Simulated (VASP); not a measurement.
# GW on AlN: a test of the settings, part 2 of 2

How far does the GW correction to the gap of AlN depend on the settings? The starting structure is a measured crystal structure from the Crystallography Open Database. Cell and atoms stay as given.

VASP 6.6.1.

Results so far: G0W0 (response cutoff 100 eV, 4×4×3 mesh) 5.62 eV; G0W0 (response cutoff 160 eV, 4×4×3 mesh) 5.76 eV.

## 4. GW0 with iterated eigenvalues (response cutoff 160 eV, 4×4×3 mesh)

Level of this step: evGW0 on LDA; plane waves and PAW (Al_GW, N_GW) (VASP).

It reads the orbitals and their derivatives (WAVECAR and WAVEDER) of a run with the empty bands, which follows a ground-state run; neither is shown.

The input, INCAR:

```
SYSTEM = AlN
PREC = Accurate
ENCUT = 450
ISMEAR = 0
SIGMA = 0.01
LREAL = .FALSE.
GGA = CA
NBANDS = 192
ALGO = EVGW0
NELMGW = 4
ENCUTGW = 160
NOMEGA = 40
PRECFOCK = Fast
NBANDSGW = 16
LWAVE = .FALSE.
LCHARG = .FALSE.
```

The input, POSCAR:

```
AlN
1.0
    3.1110000000      0.0000000000      0.0000000000
   -1.5555000000      2.6942050312      0.0000000000
    0.0000000000      0.0000000000      4.9780000000
Al N
2 2
Direct
    0.6666666667      0.3333333333      0.5000000000
    0.3333333333      0.6666666667      0.0000000000
    0.6666666667      0.3333333333      0.8850000000
    0.3333333333      0.6666666667      0.3850000000
```

The input, KPOINTS:

```
Automatic mesh
0
Gamma
4 4 3
0 0 0
```

Potentials, in the order of the species: Al_GW and N_GW (LDA family, release 64).

The run is started by

```sh
$ mpirun -np 4 vasp_std
```

What it wrote:

```text
[banner, memory and clock lines left out]
running    4 mpi-ranks, on    1 nodes
[...]
[... a notice as in an earlier step ...]

 LDA part: xc-table for (Slater(with rela. corr.)+CA(PZ))
 , standard interpolation
 found WAVECAR, reading the header
 POSCAR, INCAR and KPOINTS ok, starting setup
[...]
reading WAVECAR
 the WAVECAR file was read successfully
 initial charge from wavefunction
 available memory per node:    131.17 GB, setting MAXMEM to    134317

 The Fermi energy was updated, please check that it is located mid-gap
 values below the HOMO (VB) or above the LUMO (CB) will cause erroneous energies
 E-fermi :   7.1879

 calculate exact exchange contribution
 the WAVEDER file was read successfully
energies w=
    0.000    0.000    0.917    0.000    1.828    0.000    2.729    0.000
    3.616    0.000    4.485    0.000    5.336    0.000    6.168    0.000
    6.982    0.000    7.779    0.000    8.562    0.000    9.334    0.000
[...]
total number of BLAS operations        227.48 Gflops
NQ=   4    0.2500    0.2500    0.0000,
|.........|.........|.........|.........|.........|.........|.........|.........
 performed       1160000 updates of chi_q(r,r)
 total number of BLAS operations        337.75 Gflops
NQ=   5    0.0000    0.0000    0.3333,
|.........|.........|.........|.........|.........|.........|.........|.........
 performed       1375000 updates of chi_q(r,r)
 total number of BLAS operations        403.84 Gflops
NQ=   6    0.2500    0.0000    0.3333,
|.........|.........|.........|.........|.........|.........|.........|.........
 performed       1755000 updates of chi_q(r,r)
 total number of BLAS operations        515.01 Gflops
NQ=   7    0.5000    0.0000    0.3333,
|.........|.........|.........|.........|.........|.........|.........|.........
 performed       2080000 updates of chi_q(r,r)
 total number of BLAS operations        607.08 Gflops
NQ=   8    0.2500    0.2500    0.3333,
|.........|.........|.........|.........|.........|.........|.........|.........
 performed       2516000 updates of chi_q(r,r)
 total number of BLAS operations        731.74 Gflops
 resolving degeneracies of screened two electron integrals

 calculate QP shifts <psi_nk| G(iteration)W_0 |psi_nk>: iteration 4
 entering main loop
```

Wall time 3.7 min (4 MPI ranks of AMD EPYC 7R43, shared host); peak memory 0.64 GiB; 15 min of CPU time.

Parts of OUTCAR (step 4):

```text
 QP shifts <psi_nk| G(iteration)W_0 |psi_nk>: iteration 2
 k-point   1 :       0.0000    0.0000    0.0000
  band No. old QP-enery  QP-energies   sigma(KS)   T+V_ion+V_H  V^pw_x(r,r')   Z            occupation Imag(sigma)
    ...
      5       3.3009       3.1407     -17.5099      20.6033     -20.6244       0.7717       2.0000       0.1316
      6       4.0381       3.8920     -17.8721      21.7221     -20.8310       0.7771       2.0000       0.1272
      7       4.0381       3.8920     -17.8721      21.7221     -20.8310       0.7771       2.0000       0.1272
      8       4.3837       4.2486     -17.8970      22.1075     -20.7172       0.7796       2.0000       0.1230
      9      10.1430      10.2578     -11.7850      22.0700      -7.8250       0.8089       0.0000      -0.0768
     10      12.6732      12.8200     -10.1196      22.9736      -5.6740       0.8118       0.0000      -0.0933
     11      16.9086      17.1193     -12.7768      29.9684      -7.1603       0.7445       0.0000      -0.1919
     12      17.1746      17.3440      -8.9790      26.3655      -3.9323       0.7998       0.0000      -0.1452
    ...

 QP shifts <psi_nk| G(iteration)W_0 |psi_nk>: iteration 3
 k-point   1 :       0.0000    0.0000    0.0000
  band No. old QP-enery  QP-energies   sigma(KS)   T+V_ion+V_H  V^pw_x(r,r')   Z            occupation Imag(sigma)
    ...
      5       3.1407       3.1094     -17.5031      20.6033     -20.6244       0.7721       2.0000       0.1319
      6       3.8920       3.8631     -17.8672      21.7221     -20.8310       0.7778       2.0000       0.1273
      7       3.8920       3.8631     -17.8672      21.7221     -20.8310       0.7778       2.0000       0.1273
      8       4.2486       4.2222     -17.8928      22.1075     -20.7172       0.7797       2.0000       0.1233
      9      10.2578      10.2713     -11.7955      22.0700      -7.8250       0.8096       0.0000      -0.0768
     10      12.8200      12.8392     -10.1300      22.9736      -5.6740       0.8117       0.0000      -0.0940
     11      17.1193      17.1510     -12.8066      29.9684      -7.1603       0.7467       0.0000      -0.1958
     12      17.3440      17.3667      -8.9931      26.3655      -3.9323       0.7985       0.0000      -0.1466
    ...

 QP shifts <psi_nk| G(iteration)W_0 |psi_nk>: iteration 4
 k-point   1 :       0.0000    0.0000    0.0000
  band No. old QP-enery  QP-energies   sigma(KS)   T+V_ion+V_H  V^pw_x(r,r')   Z            occupation Imag(sigma)
    ...
      5       3.1094       3.1030     -17.5021      20.6033     -20.6244       0.7721       2.0000       0.1319
      6       3.8631       3.8572     -17.8666      21.7221     -20.8310       0.7779       2.0000       0.1274
      7       3.8631       3.8572     -17.8666      21.7221     -20.8310       0.7779       2.0000       0.1274
      8       4.2222       4.2166     -17.8925      22.1075     -20.7172       0.7806       2.0000       0.1234
      9      10.2713      10.2724     -11.7973      22.0700      -7.8250       0.8100       0.0000      -0.0768
     10      12.8392      12.8413     -10.1318      22.9736      -5.6740       0.8117       0.0000      -0.0942
     11      17.1510      17.1548     -12.8122      29.9684      -7.1603       0.7470       0.0000      -0.1965
     12      17.3667      17.3707      -8.9937      26.3655      -3.9323       0.7997       0.0000      -0.1466
    ...

[... 3 parts as in an earlier step ...]

[... 1 further part left out ...]
[key lines of the parts left out:]
E-fermi :   7.1879
```

GW0 with iterated eigenvalues (response cutoff 160 eV, 4×4×3 mesh): the quasiparticle gap on this mesh is 6.056 eV, +1.883 eV from the LDA gap on the same points, with 192 bands.

## 5. G0W0 (response cutoff 100 eV, 6×6×3 mesh)

It reads the orbitals and their derivatives (WAVECAR and WAVEDER) of a run with the empty bands, which follows a ground-state run; neither is shown.

INCAR, as its differences from that of step 4:

```diff
@@ -7,6 +7,6 @@
 GGA = CA
-NBANDS = 192
+NBANDS = 96
 ALGO = EVGW0
-NELMGW = 4
-ENCUTGW = 160
+NELMGW = 1
+ENCUTGW = 100
 NOMEGA = 40
```

POSCAR is that of step 4.

The input, KPOINTS:

```
Automatic mesh
0
Gamma
6 6 3
0 0 0
```

The run is started by

```sh
$ mpirun -np 4 vasp_std
```

What it wrote:

```text
[banner, memory and clock lines left out]
running    4 mpi-ranks, on    1 nodes
[...]
[... a notice as in an earlier step ...]

 LDA part: xc-table for (Slater(with rela. corr.)+CA(PZ))
 , standard interpolation
 found WAVECAR, reading the header
 POSCAR, INCAR and KPOINTS ok, starting setup
[...]
reading WAVECAR
 the WAVECAR file was read successfully
 initial charge from wavefunction
 available memory per node:    152.33 GB, setting MAXMEM to    155984

 The Fermi energy was updated, please check that it is located mid-gap
 values below the HOMO (VB) or above the LUMO (CB) will cause erroneous energies
 E-fermi :   7.1793

 calculate exact exchange contribution
 the WAVEDER file was read successfully
energies w=
    0.000    0.000    0.974    0.000    1.943    0.000    2.900    0.000
    3.843    0.000    4.767    0.000    5.671    0.000    6.555    0.000
    7.420    0.000    8.267    0.000    9.099    0.000    9.919    0.000
[...]
total number of BLAS operations        205.15 Gflops
NQ=  10    0.3333   -0.0000    0.3333,
|.........|.........|.........|.........|.........|.........|.........|.........
 performed       3158000 updates of chi_q(r,r)
 total number of BLAS operations        234.09 Gflops
NQ=  11    0.5000   -0.0000    0.3333,
|.........|.........|.........|.........|.........|.........|.........|.........
 performed       3475000 updates of chi_q(r,r)
 total number of BLAS operations        253.79 Gflops
NQ=  12    0.1667    0.1667    0.3333,
|.........|.........|.........|.........|.........|.........|.........|.........
 performed       3903000 updates of chi_q(r,r)
 total number of BLAS operations        284.73 Gflops
NQ=  13    0.3333    0.1667    0.3333,
|.........|.........|.........|.........|.........|.........|.........|.........
 performed       4386000 updates of chi_q(r,r)
 total number of BLAS operations        318.93 Gflops
NQ=  14    0.3333    0.3333    0.3333,
|.........|.........|.........|.........|.........|.........|.........|.........
 performed       4648000 updates of chi_q(r,r)
 total number of BLAS operations        337.11 Gflops
 resolving degeneracies of screened two electron integrals

 calculate QP shifts <psi_nk| G(iteration)W_0 |psi_nk>: iteration 1
 entering main loop
```

Elapsed: 2.1 min, on 4 MPI ranks; peak memory 0.62 GiB; 8.2 min of CPU time.

OUTCAR, selected parts (step 5):

```text
 QP shifts <psi_nk| G(iteration)W_0 |psi_nk>: iteration 1
 for sc-GW calculations column KS-energies equals QP-energies in previous step
 and V_xc(KS)=  KS-energies - (<T + V_ion + V_H > + <T+V_H+V_ion>^1  + <V_x>^1)
 k-point   1 :       0.0000    0.0000    0.0000
  band No.  KS-energies  QP-energies   sigma(KS)   V_xc(KS)     V^pw_x(r,r')   Z            occupation Imag(sigma)
    ...
      5       4.1347       3.5469     -17.2152     -16.4572     -20.5613       0.7754       2.0000       0.1162
      6       4.7954       4.3003     -17.5481     -16.9138     -20.7589       0.7806       2.0000       0.1082
      7       4.7954       4.3003     -17.5481     -16.9138     -20.7589       0.7806       2.0000       0.1082
      8       5.0902       4.6306     -17.5993     -17.0089     -20.7528       0.7785       2.0000       0.1044
      9       9.2684      10.2845     -11.5436     -12.7954      -7.9231       0.8116       0.0000      -0.0937
     10      11.5833      12.8023      -9.8982     -11.3913      -5.7674       0.8164       0.0000      -0.1074
     11      15.5547      17.1264     -12.3308     -14.4086      -7.1869       0.7564       0.0000      -0.2122
     12      15.9679      17.3089      -8.7289     -10.3998      -3.9658       0.8026       0.0000      -0.1581
    ...

[... 1 part as in an earlier step ...]

[... 2 further parts left out ...]
[key lines of the parts left out:]
E-fermi :   7.1793
```

G0W0 (response cutoff 100 eV, 6×6×3 mesh): the quasiparticle gap on this mesh is 5.654 eV, +1.476 eV from the LDA gap on the same points, with 96 bands.

## 6. G0W0 (response cutoff 100 eV, 4×4×3 mesh, 8 empty bands)

It reads the orbitals and their derivatives (WAVECAR and WAVEDER) of a run with the empty bands, which follows a ground-state run; neither is shown.

INCAR, as its differences from that of step 5:

```diff
@@ -7,3 +7,3 @@
 GGA = CA
-NBANDS = 96
+NBANDS = 16
 ALGO = EVGW0
```

POSCAR is that of step 5.

The input, KPOINTS:

```
Automatic mesh
0
Gamma
4 4 3
0 0 0
```

The run is started by

```sh
$ mpirun -np 4 vasp_std
```

What it wrote:

```text
[banner, memory and clock lines left out]
running    4 mpi-ranks, on    1 nodes
[...]
[... a notice as in an earlier step ...]

 LDA part: xc-table for (Slater(with rela. corr.)+CA(PZ))
 , standard interpolation
 found WAVECAR, reading the header
 POSCAR, INCAR and KPOINTS ok, starting setup
[...]
reading WAVECAR
 the WAVECAR file was read successfully
 initial charge from wavefunction
 available memory per node:    139.17 GB, setting MAXMEM to    142512

 The Fermi energy was updated, please check that it is located mid-gap
 values below the HOMO (VB) or above the LUMO (CB) will cause erroneous energies
 E-fermi :   7.1879

 calculate exact exchange contribution
 the WAVEDER file was read successfully
energies w=
    0.000    0.000    0.900    0.000    1.795    0.000    2.679    0.000
    3.550    0.000    4.403    0.000    5.239    0.000    6.055    0.000
    6.854    0.000    7.637    0.000    8.405    0.000    9.163    0.000
[...]
total number of BLAS operations          3.49 Gflops
NQ=   4    0.2500    0.2500    0.0000,
|.........|.........|.........|.........|.........|.........|.........|.........
 performed         73000 updates of chi_q(r,r)
 total number of BLAS operations          5.05 Gflops
NQ=   5    0.0000    0.0000    0.3333,
|.........|.........|.........|.........|.........|.........|.........|.........
 performed         85000 updates of chi_q(r,r)
 total number of BLAS operations          6.11 Gflops
NQ=   6    0.2500    0.0000    0.3333,
|.........|.........|.........|.........|.........|.........|.........|.........
 performed        111000 updates of chi_q(r,r)
 total number of BLAS operations          8.20 Gflops
NQ=   7    0.5000    0.0000    0.3333,
|.........|.........|.........|.........|.........|.........|.........|.........
 performed        132000 updates of chi_q(r,r)
 total number of BLAS operations          9.53 Gflops
NQ=   8    0.2500    0.2500    0.3333,
|.........|.........|.........|.........|.........|.........|.........|.........
 performed        162000 updates of chi_q(r,r)
 total number of BLAS operations         11.80 Gflops
 resolving degeneracies of screened two electron integrals

 calculate QP shifts <psi_nk| G(iteration)W_0 |psi_nk>: iteration 1
 entering main loop
```

It took 11 s on 4 MPI ranks; peak memory 0.37 GiB; 40 s of CPU time.

From OUTCAR (step 6):

```text
 QP shifts <psi_nk| G(iteration)W_0 |psi_nk>: iteration 1
 for sc-GW calculations column KS-energies equals QP-energies in previous step
 and V_xc(KS)=  KS-energies - (<T + V_ion + V_H > + <T+V_H+V_ion>^1  + <V_x>^1)
 k-point   1 :       0.0000    0.0000    0.0000
  band No.  KS-energies  QP-energies   sigma(KS)   V_xc(KS)     V^pw_x(r,r')   Z            occupation Imag(sigma)
    ...
      5       4.1465       4.3158     -16.2376     -16.4568     -20.6244       0.7727       2.0000       0.1416
      6       4.8082       5.0945     -16.5463     -16.9140     -20.8310       0.7787       2.0000       0.1313
      7       4.8082       5.0945     -16.5463     -16.9140     -20.8310       0.7787       2.0000       0.1313
      8       5.1012       5.4600     -16.5468     -17.0063     -20.7172       0.7809       2.0000       0.1259
      9       9.2745      11.2322     -10.3869     -12.7955      -7.8250       0.8128       0.0000      -0.0893
     10      11.5856      14.0626      -8.3994     -11.3880      -5.6740       0.8288       0.0000      -0.0944
     11      15.5623      18.3650     -10.7322     -14.4060      -7.1603       0.7629       0.0000      -0.2102
     12      15.9683      18.9448      -6.7996     -10.3972      -3.9323       0.8274       0.0000      -0.1317
    ...

[... 1 part as in an earlier step ...]

[... 2 further parts left out ...]
[key lines of the parts left out:]
E-fermi :   7.1879
```

G0W0 (response cutoff 100 eV, 4×4×3 mesh, 8 empty bands): the quasiparticle gap on this mesh is 5.772 eV, +1.599 eV from the LDA gap on the same points, with 16 bands.

## 7. Comparison

```
                                                               run  LDA gap on the mesh (eV)  GW gap (eV)  correction (eV)  bands
                         G0W0 (response cutoff 100 eV, 4×4×3 mesh)                     4.173        5.616            1.442     96
                         G0W0 (response cutoff 160 eV, 4×4×3 mesh)                     4.173        5.759            1.586    192
GW0 with iterated eigenvalues (response cutoff 160 eV, 4×4×3 mesh)                     4.173        6.056            1.883    192
                         G0W0 (response cutoff 100 eV, 6×6×3 mesh)                     4.178        5.654            1.476     96
          G0W0 (response cutoff 100 eV, 4×4×3 mesh, 8 empty bands)                     4.173        5.772            1.599     16
```

## 8. What came out

- gap, G0W0 (response cutoff 100 eV, 4×4×3 mesh): 5.616 eV
- gap, G0W0 (response cutoff 160 eV, 4×4×3 mesh): 5.759 eV
- gap, GW0 with iterated eigenvalues (response cutoff 160 eV, 4×4×3 mesh): 6.056 eV
- gap, G0W0 (response cutoff 100 eV, 6×6×3 mesh): 5.654 eV
- gap, G0W0 (response cutoff 100 eV, 4×4×3 mesh, 8 empty bands): 5.772 eV

What this shows: The correction to the LDA gap of AlN is +1.442 eV at a response cutoff of 100 eV, +1.586 eV at a response cutoff of 160 eV. The number of bands rises with the cutoff. On a 6×6×3 mesh in place of 4×4×3 the correction is +1.476 eV against +1.442 eV. Iterating the eigenvalues in G raises the gap by +0.296 eV. With 8 empty bands alone, a slip made on purpose, the correction is +1.599 eV against +1.442 eV. Errors of the two band edges can cancel in a gap, so a value close to the better runs would prove nothing. From a response cutoff of 100 to 160 eV the correction still moves by +0.144 eV, so cutoff and bands aren't shown to be converged. The LDA gap along the bands, from another run on this structure, is 4.186 eV. On the 4×4×3 mesh it is 4.173 eV, so this mesh comes close to the edges. On the 6×6×3 mesh it is 4.178 eV, so this mesh comes close to the edges. Further runs on this material are not shown.

## Correction: the frequency grid was too coarse

One setting of the run of step 4 needs a second look, although the log doesn't warn of it: the frequency grid. The input set NOMEGA = 40 and nothing else about the grid, which reaches 217 eV with a spacing of 0.76 eV near 10 eV. A coarse grid also brings a wide broadening, because the default CSHIFT goes as OMEGAMAX/NOMEGA, and that shifts the quasiparticle levels.

The cure is more frequencies, with the end of the grid's dense part (OMEGAMAX) set by hand. CSHIFT is fixed as well, or the broadening would change with every grid. After a fresh ground state and empty bands, the GW step runs with these changes:

```diff
-NOMEGA = 40
+NOMEGA = 384
+MAXMEM = 1400
+OMEGAMAX = 30
+CSHIFT = 0.2
```

MAXMEM only caps each rank's memory. Started by `mpirun -np 8 vasp_std`, it gives these band edges in OUTCAR:

```text
 k-point   1 :       0.0000    0.0000    0.0000
  band No. old QP-enery  QP-energies   sigma(KS)   T+V_ion+V_H  V^pw_x(r,r')   Z            occupation Imag(sigma)
    ...
      8       4.2454       4.2402     -17.8687      22.1074     -20.7172       0.7813       2.0000       0.0194
      9      10.2624      10.2634     -11.8063      22.0700      -7.8250       0.8132       0.0000      -0.0409
```

The series that tests it:

| run | NOMEGA | OMEGAMAX (eV) | CSHIFT (eV) | spacing near 10 eV (eV) | gap (eV) | wall time |
| --- | --- | --- | --- | --- | --- | --- |
| first run | 40 | default | default | 0.76 | 6.056 | 3.7 min |
| the same again | 40 | default | default | 0.76 | 6.056 | 74 s |
| test | 192 | 30 | 0.4 | 0.30 | 6.036 | 1.7 min |
| test | 192 | 30 | 0.2 | 0.30 | 6.023 | 1.9 min |
| rerun | 384 | 30 | 0.2 | 0.15 | 6.023 | 2.8 min |

Doubling the grid from 192 to 384 points moves the gap by under 1 meV. Halving the broadening from 0.4 to 0.2 eV moves it by 13 meV. So the frequency integration is now good to about 0.02 eV. The first run was on 4 MPI ranks of AMD EPYC 7R43 (Zen 3), shared host. The new runs used another build of VASP 6.6.1, on 8 MPI ranks of AMD EPYC (Zen 3) in a virtual machine, shared host.

Each of these GW runs was repeated in this way:

| run | first gap (eV) | rerun (eV) | change (eV) | NOMEGA | last doubling (eV) | wall time, on various hosts |
| --- | --- | --- | --- | --- | --- | --- |
| G0W0 on LDA, 16 bands, ENCUTGW 100 eV, 4×4×3 mesh (step 6) | 5.772 | 5.780 | +0.008 | 40 → 384 | 0.000 | 11 s (4 ranks) → 11 s (4 ranks) |
| G0W0 on LDA, 96 bands, ENCUTGW 100 eV, 4×4×3 mesh | 5.616 | 5.595 | -0.021 | 40 → 384 | -0.002 | 33 s (4 ranks) → 15 s (8 ranks) |
| G0W0 on LDA, 192 bands, ENCUTGW 160 eV, 4×4×3 mesh | 5.759 | 5.737 | -0.023 | 40 → 384 | -0.003 | 71 s (4 ranks) → 55 s (8 ranks) |
| evGW0 on LDA, 192 bands, ENCUTGW 160 eV, 4×4×3 mesh (step 4) | 6.056 | 6.023 | -0.033 | 40 → 384 | 0.000 | 3.7 min (4 ranks) → 2.8 min (8 ranks) |
| G0W0 on LDA, 96 bands, ENCUTGW 100 eV, 6×6×3 mesh (step 5) | 5.654 | 5.632 | -0.022 | 40 → 384 | 0.000 | 2.1 min (4 ranks) → 54 s (8 ranks) |

The gaps move by -0.03 to +0.01 eV, and the reruns' values replace the first ones. The error isn't the same in every run: differences between these gaps change by up to 0.04 eV, so comparisons between the runs should be read from the reruns too. Anything else that rests on VASP's first quasiparticle levels still carries the first grid's error. The reruns keep the bands, response cutoff and k mesh of the first, so they say nothing about convergence in those.

[Lines on the potential files, build, host, timing and source positions are cut from VASP's logs without a mark.]

[Logs are printed without paths, hosts, clocks, repeated set-up lines and the standing remarks that a program may print on its own settings, such as how far it seeks lower states.]

[Hosts, paths, dates, database ids (printed as entryN), source tags and the programs' standing remarks are cut or masked in the printed files.]
